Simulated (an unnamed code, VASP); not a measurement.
# Two plane-wave programs on GaSb5

```
Ga Sb
1.0
     3.31557    0.00000    0.00000
    -1.65778    2.87137    0.00000
     0.00000    0.00000   16.66968
Ga Sb
1 5
Direct
  0.00000 0.00000 0.00000
  0.66667 0.33333 0.84032
  0.00000 0.00000 0.67020
  0.66667 0.33333 0.50000
  0.00000 0.00000 0.32980
  0.66667 0.33333 0.15968
```

Change from the starting cell: species swapped into the Mg5Cd type (P-6m2, No. 187).

Alike in both runs: task relaxation of cell and atoms; functional PBE; k mesh 12 × 12 × 4; occupations gaussian, width 0.1 eV; no spin polarisation.

|  | VASP | unnamed code |
| --- | --- | --- |
| version | VASP 6.6.1 | unnamed code |
| potentials or method | VASP PAW PBE potentials, release 64 (Ga_d, Sb), cutoff 600 eV | scalar-relativistic, plane waves, PAW |
| valence electrons in the cell | 38 | 88 |

```tsv
	VASP	unnamed code	unnamed code less VASP
gap on the k mesh at the Fermi level, each at its own relaxed structure (eV)	none	none	-
relaxed volume (Å³/atom)	26.26	26.30	+0.038
relaxed length of the cell vector where the two differ most in proportion (Å)	3.373	3.375	+0.0026
```

A gap of «none» marks a metal or a gap that the smearing closes. VASP's potentials hold 38 valence electrons a cell and the unnamed code's 88, so a difference there can come from the potentials and not from the codes.

Spin-orbit coupling is off throughout. Noted on VASP's run: too few bands were computed for a metal, which may touch its energy and stress.

Time and hardware:

|  | VASP | unnamed code |
| --- | --- | --- |
| wall time | not given | 236 s |
| run on | 1 core | 1 thread |
| processor | Intel Xeon Platinum 8488C (Sapphire Rapids) | Intel Xeon 6975P-C (Granite Rapids) |
| launch command | `mpirun -np 1 vasp_std > vasp.out` | `dft run input.yaml --threads 1 --pin off --max-ram 2560MiB --backend cpu --events-out ev --progress --plain --runs-dir out` |

Each run was timed once on a host shared with other jobs, which can slow it. The unnamed code's time covers its whole relaxation, of 11 steps. The unnamed code was a development build. These times show the scale of the cost.

Checking the settings:

There is a warning in the output of the VASP run above:

```
Your highest band is occupied at some k-points! Unless you are
performing a calculation for an insulator or semiconductor, without
unoccupied bands, you have included TOO FEW BANDS!! Please increase
the parameter NBANDS in file INCAR to ensure that the highest band
is unoccupied at all k-points. It is always recommended to include
a few unoccupied bands to accelerate the convergence of
molecular-dynamics runs (even for insulators or semiconductors),
since the presence of unoccupied bands improves wavefunction
prediction and helps to suppress 'band-crossings'.
```

With 23 bands the highest one wasn't always empty. A run without an empty band can't tell whether further states should be occupied, and if they should, its results are off.

So the calculation was run again with this line in the INCAR, all else as before:

```
NBANDS = 33
```

The warning no longer appears.

|  | first run | second run |
| --- | --- | --- |
| relaxed volume per atom (Å³) | 26.26 | 26.26 |
| relaxed length of the first cell vector (Å) | 3.373 | 3.373 |

Here the values hardly move, which could only be known by checking.

Both runs used VASP 6.6.1, the later one in a build with local bug fixes.
